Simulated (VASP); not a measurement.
B: relaxation of cell and atoms with PBE

Crystal: B.

```
B
1.0
     2.39131    0.00000    0.00000
    -1.19565    2.07093    0.00000
     0.00000    0.00000    9.17579
B
7
Direct
  0.00000 0.00000 0.00000
  0.33333 0.66667 0.14648
  0.00000 0.00000 0.28709
  0.66667 0.33333 0.43189
  0.33333 0.66667 0.56811
  0.00000 0.00000 0.71291
  0.66667 0.33333 0.85352
```

The cell was generated, and may not be a known phase.

```
Program                : VASP 6.6.1
Task                   : relaxation of cell and atoms
Functional             : PBE
Potentials or basis    : VASP PAW PBE potentials, release 64 (B)
Cutoff                 : 600 eV
k mesh                 : 18 × 18 × 4
Occupations            : gaussian, width 0.1 eV
Spin                   : no spin polarisation
Dipole correction      : no
Further INCAR settings : ALGO = Normal; EDIFF = 1e-06; IBRION = 2; EDIFFG = -0.01; NSW = 100; ISIF = 3
```

```yaml
Relaxed_volume: 6.45 Å³/atom
Relaxed_cell: a = 2.371 Å, b = 2.371 Å, c = 9.277 Å, α = 90.00°, β = 90.00°, γ = 120.00°
Space_group_after_relaxing_to_0.1_Å: P-3m1 (No. 164)
Energy_gained_by_relaxing: 1.0 meV/atom
Ionic_steps: 8
Pressure_after_relaxing: 0.0 GPa
Largest_force_after_relaxing: 0.007 eV/Å
```

Forces on the atoms (eV/Å):
```
B    0.000  0.000  0.000
B    0.000  0.000  0.007
B    0.000  0.000  0.005
B    0.000  0.000  0.003
B    0.000  0.000 -0.003
B    0.000  0.000 -0.005
B    0.000  0.000 -0.007
```

The path:
```
step  energy change (eV)  largest force (eV/Å)  pressure (GPa)  volume (Å³)
   1              0.0000                0.0548           -0.07        45.44
   2             -0.0038                0.0323           -0.44        45.42
   3             -0.0057                0.0595           -0.88        45.40
   4             -0.0068                0.0324            0.40        45.10
   5             -0.0068                0.0353            0.27        45.13
   6             -0.0070                0.0143            0.03        45.16
   7             -0.0070                0.0183           -0.01        45.16
   8             -0.0070                0.0069           -0.03        45.16
```

Final structure:
```xyz
7
Lattice="2.3709 0.0000 0.0000 -1.1855 2.0533 0.0000 0.0000 0.0000 9.2769" Properties=species:S:1:pos:R:3 pbc="T T T"
B    -1.1855    2.0533    0.0000
B     0.0000    1.3689    1.3539
B     0.0000    0.0000    2.6670
B     1.1855    0.6844    3.9990
B     0.0000    1.3689    5.2779
B    -1.1855    2.0533    6.6099
B     1.1855    0.6844    7.9229
```

Levels at points of the mesh, in eV from the Fermi level:
```
           k point  band 7  band 8  band 9  band 10  band 11  band 12  band 13  band 14
(0.00, 0.00, 0.00)   -5.57    6.04    6.04     6.31     6.31     7.13     7.42     7.42
(0.50, 0.00, 0.00)   -6.30   -5.03   -3.68    -2.96     0.59     1.13     2.15     2.17
(0.00, 0.00, 0.50)   -3.72    4.97    5.97     5.97     6.68     6.68     6.77     6.77
(0.50, 0.00, 0.50)   -6.94   -5.77   -2.74    -2.19    -0.31     0.93     1.04     1.42
```

Run time: 4.8 min on 1 thread of Intel(R) Xeon(R) Platinum 8488C (Sapphire Rapids), with other jobs on the host, peak memory 0.23 GiB.

Caveat: the highest band isn't always empty, so the run may have too few bands.

A closer look at the VASP input:

The output of the VASP run above holds a warning:

```
Your highest band is occupied at some k-points! Unless you are
performing a calculation for an insulator or semiconductor, without
unoccupied bands, you have included TOO FEW BANDS!! Please increase
the parameter NBANDS in file INCAR to ensure that the highest band
is unoccupied at all k-points. It is always recommended to include
a few unoccupied bands to accelerate the convergence of
molecular-dynamics runs (even for insulators or semiconductors),
since the presence of unoccupied bands improves wavefunction
prediction and helps to suppress 'band-crossings'.
```

With 14 bands the highest one wasn't always empty. A run without an empty band can't tell whether further states should be occupied, and if they should, its results are off.

So the calculation was run again with this line in the INCAR, all else as before:

```
NBANDS = 20
```

The warning no longer appears.

|  | first run | second run |
| --- | --- | --- |
| relaxed volume per atom (Å³) | 6.45 | 6.45 |
| relaxed length of the first cell vector (Å) | 2.371 | 2.371 |
| relaxed length of the third cell vector (Å) | 9.277 | 9.279 |

Here the values hardly move, which could only be known by checking.

Both runs used VASP 6.6.1, the later one in a build with local bug fixes. The second took 231 s on one core of an Intel Xeon 6975P-C, on a shared host.

Launch command:

```sh
cat potpaw_PBE.64/B/POTCAR > POTCAR
mpirun -np 1 vasp_std > vasp.out
```
